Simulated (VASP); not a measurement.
# MgO (Fm-3m) in VASP: settings compared

MgO is run at these levels: PBE+D4, BLYP+D4, BLYP+D3(BJ), PBEsol-based screened hybrid; tasks: relaxation of cell and atoms, single point.

All numbers are computed with VASP 6.6.1; they aren't measurements. Logs are shortened: lines on timing, memory, paths and dates and some standing lists are left out, and cuts for length are marked.

### Step 1. The cell of the first run

Symmetry: Fm-3m, No. 225, cubic system. The conventional cell has a = 4.194 Å, b = 4.194 Å, c = 4.194 Å, α = 90.00°, β = 90.00°, γ = 90.00°. Mg (site symmetry m-3m) has 6 O at 2.10 Å within 2.8 Å. Within 2.8 Å of O (site symmetry m-3m) lie 6 Mg at 2.10 Å.

### Step 2. Relaxation of cell and atoms, PBE+D4

The input, INCAR:

```
ALGO = Normal ; EDIFF = 1E-7
EDIFFG = -0.005 ; ENCUT = 600
GGA = PE ; IBRION = 2
ISIF = 3 ; ISMEAR = -1
IVDW = 13 ; LASPH = T
LCHARG = F ; LREAL = F
LWAVE = F ; NELM = 60
NSW = 80 ; PREC = Accurate
SIGMA = 0.05
```

The input, KPOINTS:

```
k-points
0
Gamma
  11 11 11
```

The input, POSCAR:

```
MgO
1.0
    0.0000000000      2.0970013927      2.0970013927
    2.0970013927      0.0000000000      2.0970013927
    2.0970013927      2.0970013927      0.0000000000
Mg O
1 1
Direct
    0.0000000000      0.0000000000      0.0000000000
    0.5000000000      0.5000000000      0.5000000000
```

Potentials or basis: VASP PAW PBE potentials, release 64 (Mg, O).

Launch:

```
> cat potpaw_PBE.64/Mg/POTCAR potpaw_PBE.64/O/POTCAR > POTCAR
> mpirun -np 1 vasp_std > vasp.out
```

OUTCAR:

```text
EDIFF = 1E-7
   EDIFFG = -0.005
   ENCUT = 600
   GGA = PE
   IBRION = 2
   ISIF = 3
   ISMEAR = -1
   IVDW = 13
   LASPH = T
   LREAL = F
   NELM = 60
   NSW = 80
   PREC = Accurate

 ion  position               nearest neighbor table
   1  0.000  0.000  0.000-   2 2.10   2 2.10   2 2.10   2 2.10   2 2.10   2 2.10
   2  0.500  0.500  0.500-   1 2.10   1 2.10   1 2.10   1 2.10   1 2.10   1 2.10

  LATTYP: Found a face centered cubic cell.
 ALAT       =     4.1940027854

  Lattice vectors:

 A1 = (   0.0000000000,   2.0970013927,   2.0970013927)
 A2 = (   2.0970013927,   0.0000000000,   2.0970013927)
 A3 = (   2.0970013927,   2.0970013927,   0.0000000000)

Analysis of symmetry for initial positions (statically):
=====================================================================
 Subroutine PRICEL returns:
 Original cell was already a primitive cell.

 Routine SETGRP: Setting up the symmetry group for a
 face centered cubic supercell.

 Subroutine GETGRP returns: Found 48 space group operations
 (whereof 48 operations were pure point group operations)
 out of a pool of 48 trial point group operations.

The static configuration has the point symmetry O_h .

Analysis of symmetry for dynamics (positions and initial velocities):
=====================================================================
 Subroutine PRICEL returns:
 Original cell was already a primitive cell.

 Routine SETGRP: Setting up the symmetry group for a
 face centered cubic supercell.

 Subroutine GETGRP returns: Found 48 space group operations
 (whereof 48 operations were pure point group operations)
 out of a pool of 48 trial point group operations.

The dynamic configuration has the point symmetry O_h .

 Subroutine INISYM returns: Found 48 space group operations
 (whereof 48 operations are pure point group operations),
 and found     1 'primitive' translations

----------------------------------------------------------------------------------------

                                     Primitive cell

  volume of cell :      18.4428

  direct lattice vectors                    reciprocal lattice vectors
     0.000000000  2.097001393  2.097001393    -0.238435702  0.238435702  0.238435702
     2.097001393  0.000000000  2.097001393     0.238435702 -0.238435702  0.238435702
     2.097001393  2.097001393  0.000000000     0.238435702  0.238435702 -0.238435702

  length of vectors
     2.965607810  2.965607810  2.965607810     0.412982751  0.412982751  0.412982751

  position of ions in fractional coordinates (direct lattice)
     0.000000000  0.000000000  0.000000000
     0.500000000  0.500000000  0.500000000

  ion indices of the primitive-cell ions
   primitive index   ion index
                 1           1
                 2           2

----------------------------------------------------------------------------------------

 KPOINTS: k-points

Automatic generation of k-mesh.
 Grid dimensions read from file:
 generate k-points for:   11   11   11

 Generating k-lattice:

  Cartesian coordinates                     Fractional coordinates (reciprocal lattice)
    -0.021675973  0.021675973  0.021675973     0.090909091  0.000000000  0.000000000
     0.021675973 -0.021675973  0.021675973     0.000000000  0.090909091  0.000000000
     0.021675973  0.021675973 -0.021675973     0.000000000  0.000000000  0.090909091

  Length of vectors
     0.037543886  0.037543886  0.037543886

  Shift w.r.t. Gamma in fractional coordinates (k-lattice)
     0.000000000  0.000000000  0.000000000

 Subroutine IBZKPT returns following result:
 ===========================================

 Found     56 irreducible k-points:

 Following reciprocal coordinates:
            Coordinates               Weight
  0.000000  0.000000  0.000000      1.000000
  0.090909  0.000000  0.000000      8.000000
  0.181818  0.000000  0.000000      8.000000
  0.272727  0.000000  0.000000      8.000000
  0.363636  0.000000  0.000000      8.000000
  0.454545  0.000000  0.000000      8.000000
[... 16 lines left out ...]
 -0.272727  0.181818  0.000000     24.000000
 -0.181818  0.181818  0.000000     12.000000
 [... further k-points ...]
   k-points           NKPTS =     56   k-points in BZ     NKDIM =     56   number of bands    NBANDS=      8
   number of dos      NEDOS =    301   number of ions     NIONS =      2
   total plane-waves  NPLWV =  13824
   dimension x,y,z NGX =    24 NGY =   24 NGZ =   24
   dimension x,y,z NGXF=    48 NGYF=   48 NGZF=   48
   ions per type =               1   1
   NGX,Y,Z   is equivalent  to a cutoff of  13.45, 13.45, 13.45 a.u.
   NGXF,Y,Z  is equivalent  to a cutoff of  26.91, 26.91, 26.91 a.u.
 SYSTEM =  unknown system
   PREC   = accura    normal or accurate (medium, high low for compatibility)
   ISTART =      0    job   : 0-new  1-cont  2-samecut
   ICHARG =      2    charge: 1-file 2-atom 10-const
   ISPIN  =      1    spin polarized calculation?
   LNONCOLLINEAR =      F non collinear calculations
   LSORBIT =      F    spin-orbit coupling
   LASPH  =      T    aspherical Exc in radial PAW
   ENCUT  =  600.0 eV  44.10 Ry    6.64 a.u.   5.92  5.92  5.92*2*pi/ulx,y,z
   NELM   =     60;   NELMIN=  2; NELMDL= -5     # of ELM steps
   EDIFF  = 0.1E-06   stopping-criterion for ELM
   LREAL  =      F    real-space projection
   EDIFFG = -.5E-02   stopping-criterion for IOM
   NSW    =     80    number of steps for IOM
   IBRION =      2    ionic relax: 0-MD 1-quasi-New 2-CG
   NFREE  =      1    steps in history (QN), initial steepest desc. (CG)
   ISIF   =      3    stress and relaxation
   ISYM   =      2    0-nonsym 1-usesym 2-fastsym
   POTIM  = 0.5000    time-step for ionic-motion
   TEBEG  =    0.0;   TEEND  =   0.0 temperature during run
   PSTRESS=    0.0 pullay stress
   NELECT =       8.0000    total number of electrons
   NUPDOWN=      -1.0000    fix difference up-down
   EMIN   =  10.00;   EMAX   =-10.00  energy-range for DOS
   EFERMI =   0.00;   METHOD = LEGACY
   ISMEAR =    -1;   SIGMA  =   0.05  broadening in eV -4-tet -1-fermi 0-gaus
   EFERMI_NEDOS =   21; number of points for ismear=-14 and -15
   IALGO  =     38    algorithm
   IMIX   =      4    mixing-type and parameters
     AMIX     =   0.40;   BMIX     =  1.00
     AMIX_MAG =   1.60;   BMIX_MAG =  1.00
  volume/ion in A,a.u.               =       9.22        62.23
  Fermi-wavevector in a.u.,A,eV,Ry     =   1.239261  2.341864 20.895389  1.535768
  Thomas-Fermi vector in A             =   2.373752
   LORBIT       =      0    0 simple, 1 ext, 2 COOP (PROOUT), +10 PAW based schemes
   GGA     = PE    functional components
   LHFCALC =     F    Hartree Fock is set to
   AEXX    =    0.0000 exact exchange contribution
   IVDW    =    13    specifies the selected vdW correction
   LEPSILON=     F    determine dielectric tensor
   LRPA    =     F    only Hartree local field effects (RPA)
 conjugate gradient relaxation of ions
 non-spin polarized calculation
  energy-cutoff  :      600.00
  volume of cell :       18.44
 maximum number of plane-waves:       626
   NGX = 11   NGY = 11   NGZ = 11

--------------------------------------- Ionic step        1  -------------------------------------------

 number of electron       8.0000004 magnetization

 Free energy of the ion-electron system (eV)
  ---------------------------------------------------
  ext. energy  EPLUGINS =         0.00000000
  ---------------------------------------------------
  free energy    TOTEN  =       -11.90114379 eV

  energy without entropy =      -11.90114379  energy(sigma->0) =      -11.90114379

------------------------ aborting loop because EDIFF is reached ----------------------------------------

  DFT-D4 for vdW energy calculation

  Edisp (eV):   -0.33623

  FORCE on cell =-STRESS in cart. coord.  units (eV):
  Direction    XX          YY          ZZ          XY          YZ          ZX
  --------------------------------------------------------------------------------------
  -------------------------------------------------------------------------------------
  Total       0.30873     0.30873     0.30873    -0.00000    -0.00000    -0.00000
  in kB      26.81986    26.81986    26.81986    -0.00000    -0.00000    -0.00000
  external pressure =       26.82 kB  Pullay stress =        0.00 kB

 VOLUME and BASIS-vectors are now :
 -----------------------------------------------------------------------------
  energy-cutoff  :      600.00
  volume of cell :       18.44
      direct lattice vectors                 reciprocal lattice vectors
     0.000000000  2.097001393  2.097001393    -0.238435702  0.238435702  0.238435702
     2.097001393  0.000000000  2.097001393     0.238435702 -0.238435702  0.238435702
     2.097001393  2.097001393  0.000000000     0.238435702  0.238435702 -0.238435702
[... 41 lines left out ...]
 POSITION                                       TOTAL-FORCE (eV/Angst)
 -----------------------------------------------------------------------------------
      4.22523      2.11262      2.11262         0.000000      0.000000     -0.000000
      2.11262      2.11262      2.11262        -0.000000     -0.000000      0.000000
 -----------------------------------------------------------------------------------
    total drift:                               -0.000000     -0.000000      0.000000

  FREE ENERGIE OF THE ION-ELECTRON SYSTEM (eV)
  ---------------------------------------------------
  free  energy   TOTEN  =       -12.2396006775 eV

  energy  without entropy=      -12.2396006774  energy(sigma->0) =      -12.23960068

--------------------------------------- Ionic step        3  -------------------------------------------

 number of electron       8.0000005 magnetization

 Free energy of the ion-electron system (eV)
  ---------------------------------------------------
  ext. energy  EPLUGINS =         0.00000000
  ---------------------------------------------------
  free energy    TOTEN  =       -11.90977245 eV

  energy without entropy =      -11.90977245  energy(sigma->0) =      -11.90977245

 E-fermi :   4.2294     XC(G=0): -11.0612

 val. band max:        3.1579682632   @ k =   0.0000   0.0000   0.0000
 cond. band min:       7.8507587984   @ k =   0.0000   0.0000   0.0000
 fundamental gap:      4.6927905352
 Fermi energy:         4.2293587780

 k-point     1 :       0.0000    0.0000    0.0000
  band No.  band energies     occupation
      1     -14.0861      2.00000
      2       3.1580      2.00000
      3       3.1580      2.00000
      4       3.1580      2.00000
      5       7.8508      0.00000
      6      18.9398      0.00000
      7      18.9398      0.00000
      8      18.9398      0.00000

 k-point     2 :       0.0909    0.0000    0.0000
  band No.  band energies     occupation
      1     -13.9991      2.00000
      2       2.6079      2.00000
      3       3.1021      2.00000
      4       3.1021      2.00000
      5       8.3833      0.00000
      6      17.8498      0.00000
      7      19.1395      0.00000
      8      19.1395      0.00000
[... 221 lines left out ...]
 k-point    23 :      -0.2727    0.1818    0.0000
  band No.  band energies     occupation
      1     -13.0037      2.00000
      2      -0.3351      2.00000
      3       1.6146      2.00000
      4       2.6020      2.00000
      5      12.0203      0.00000
      6      15.0306      0.00000
      7      17.7734      0.00000
      8      20.5056      0.00000

 k-point    24 :      -0.1818    0.1818    0.0000
  band No.  band energies     occupation
      1     -13.3092      2.00000
      2       0.3089      2.00000
      3       2.0512      2.00000
      4       2.7882      2.00000
      5      11.1584      0.00000
      6      15.1896      0.00000
      7      18.5932      0.00000
      8      21.0989      0.00000

 [... further k-points ...]

------------------------ aborting loop because EDIFF is reached ----------------------------------------

  DFT-D4 for vdW energy calculation

  Edisp (eV):   -0.33013

  FORCE on cell =-STRESS in cart. coord.  units (eV):
  Direction    XX          YY          ZZ          XY          YZ          ZX
  --------------------------------------------------------------------------------------
  -------------------------------------------------------------------------------------
  Total       0.00054     0.00054     0.00054     0.00000     0.00000     0.00000
  in kB       0.04584     0.04584     0.04584     0.00000     0.00000     0.00000
  external pressure =        0.05 kB  Pullay stress =        0.00 kB

 VOLUME and BASIS-vectors are now :
 -----------------------------------------------------------------------------
  energy-cutoff  :      600.00
  volume of cell :       18.75
      direct lattice vectors                 reciprocal lattice vectors
     0.000000000  2.108561485  2.108561485    -0.237128490  0.237128490  0.237128490
     2.108561485 -0.000000000  2.108561485     0.237128490 -0.237128490  0.237128490
     2.108561485  2.108561485 -0.000000000     0.237128490  0.237128490 -0.237128490

 POSITION                                       TOTAL-FORCE (eV/Angst)
 -----------------------------------------------------------------------------------
      0.00000      0.00000      0.00000         0.000000     -0.000000      0.000000
      2.10856      2.10856      2.10856        -0.000000      0.000000     -0.000000
 -----------------------------------------------------------------------------------
    total drift:                               -0.000000     -0.000000      0.000000

  FREE ENERGIE OF THE ION-ELECTRON SYSTEM (eV)
  ---------------------------------------------------
  free  energy   TOTEN  =       -12.2399047597 eV

  energy  without entropy=      -12.2399047597  energy(sigma->0) =      -12.23990476

 reached required accuracy - stopping structural energy minimisation
```

It took 13 s on 1 thread of Intel Xeon Platinum 8488C (Sapphire Rapids), shared host; peak memory 0.15 GiB.

What came out:

```yaml
Free_energy: -12.2399 eV
Relaxed_volume: 9.37 Å³/atom
Relaxed_cell: a = 2.982 Å, b = 2.982 Å, c = 2.982 Å, α = 60.00°, β = 60.00°, γ = 60.00°
Space_group_after_relaxing_to_0.05_Å: Fm-3m (No. 225)
Energy_gained_by_relaxing: 1.3 meV/atom
Ionic_steps: 3
Pressure_after_relaxing: 0.0 GPa
Band_gap_on_the_k_mesh: 4.69 eV, direct
Dispersion_energy_per_atom: -0.165 eV
```

Step by step:
```tsv
step	energy change (eV)	largest force (eV/Å)	pressure (GPa)	volume (Å³)
1	0.0000	0.0000	2.68	18.44
2	-0.0022	0.0000	-0.89	18.86
3	-0.0025	0.0000	0.00	18.75
```

Final structure:
```xyz
2
Lattice="0.0000 2.1086 2.1086 2.1086 0.0000 2.1086 2.1086 2.1086 0.0000" Properties=species:S:1:pos:R:3 pbc="T T T"
Mg    0.0000    0.0000    0.0000
O     2.1086    2.1086    2.1086
```

### Step 3. Relaxation of cell and atoms, BLYP+D4

The input, INCAR:

```
SYSTEM = MgO
PREC = Accurate
ENCUT = 600
EDIFF = 1E-6
ISMEAR = -1
SIGMA = 0.05
LREAL = .False.
LASPH = .True.
NELM = 80
ALGO = Normal
ISIF = 3
LWAVE = .False.
LCHARG = .False.
GGA = B5
ALDAX = 1.0
AGGAX = 1.0
AGGAC = 1.0
ALDAC = 0.0
IVDW = 13
VDW_S6 = 1.0
VDW_S8 = 2.34076671
VDW_A1 = 0.44488865
VDW_A2 = 4.0933009
IBRION = 2
NSW = 80
EDIFFG = -0.01
```

The input, KPOINTS:

```
regular mesh
0
Gamma
  11 11 11
  0 0 0
```

POSCAR is that of step 2.

Potentials or basis: VASP PAW PBE potentials, release 64 (Mg, O).

Launch:

```
> cat potpaw_PBE.64/Mg/POTCAR potpaw_PBE.64/O/POTCAR > POTCAR
> mpirun -np 1 vasp_std > vasp.out
```

Run time: 22 s. Hardware: 1 thread of Intel Xeon Platinum 8488C (Sapphire Rapids), shared host; peak memory 0.15 GiB.

The run converged. Its results:

- Free energy: -11.9615 eV
- Relaxed volume: 9.35 Å³/atom
- Relaxed cell: a = 2.979 Å, b = 2.979 Å, c = 2.979 Å, α = 60.00°, β = 60.00°, γ = 60.00°
- Space group after relaxing (to 0.05 Å): Fm-3m (No. 225)
- Energy gained by relaxing: 0.8 meV/atom
- Ionic steps: 3
- Pressure after relaxing: 0.0 GPa
- Band gap on the k mesh: 5.01 eV, direct
- Dispersion energy per atom: -0.312 eV

Step by step:
| step | energy change (eV) | largest force (eV/Å) | pressure (GPa) | volume (Å³) |
| --- | --- | --- | --- | --- |
| 1 | 0.0000 | 0.0000 | 2.14 | 18.44 |
| 2 | -0.0015 | 0.0000 | -0.70 | 18.77 |
| 3 | -0.0017 | 0.0000 | -0.02 | 18.69 |

Final structure:
```
Mg O
1.0
     0.00000    2.10641    2.10641
     2.10641    0.00000    2.10641
     2.10641    2.10641    0.00000
Mg O
1 1
Cartesian
  0.0000 0.0000 0.0000
  2.1064 2.1064 2.1064
```

Levels at points of the mesh, in eV from the valence-band top:
| k point | band 1 | band 2 | band 3 | band 4 | band 5 | band 6 | band 7 | band 8 |
| --- | --- | --- | --- | --- | --- | --- | --- | --- |
| (0.00, 0.00, 0.00) | -17.14 | 0.00 | 0.00 | 0.00 | 5.01 | 15.98 | 15.98 | 15.98 |

Caveat: the PAW data sets were made with another functional, which shifts forces and pressure a little. A hybrid or GW would open this gap; BLYP tends to underestimate it.

(Continued in part 2 of 2.)

In VASP's log, the TOTEN of an electronic step leaves out the dispersion correction, which the final TOTEN includes.
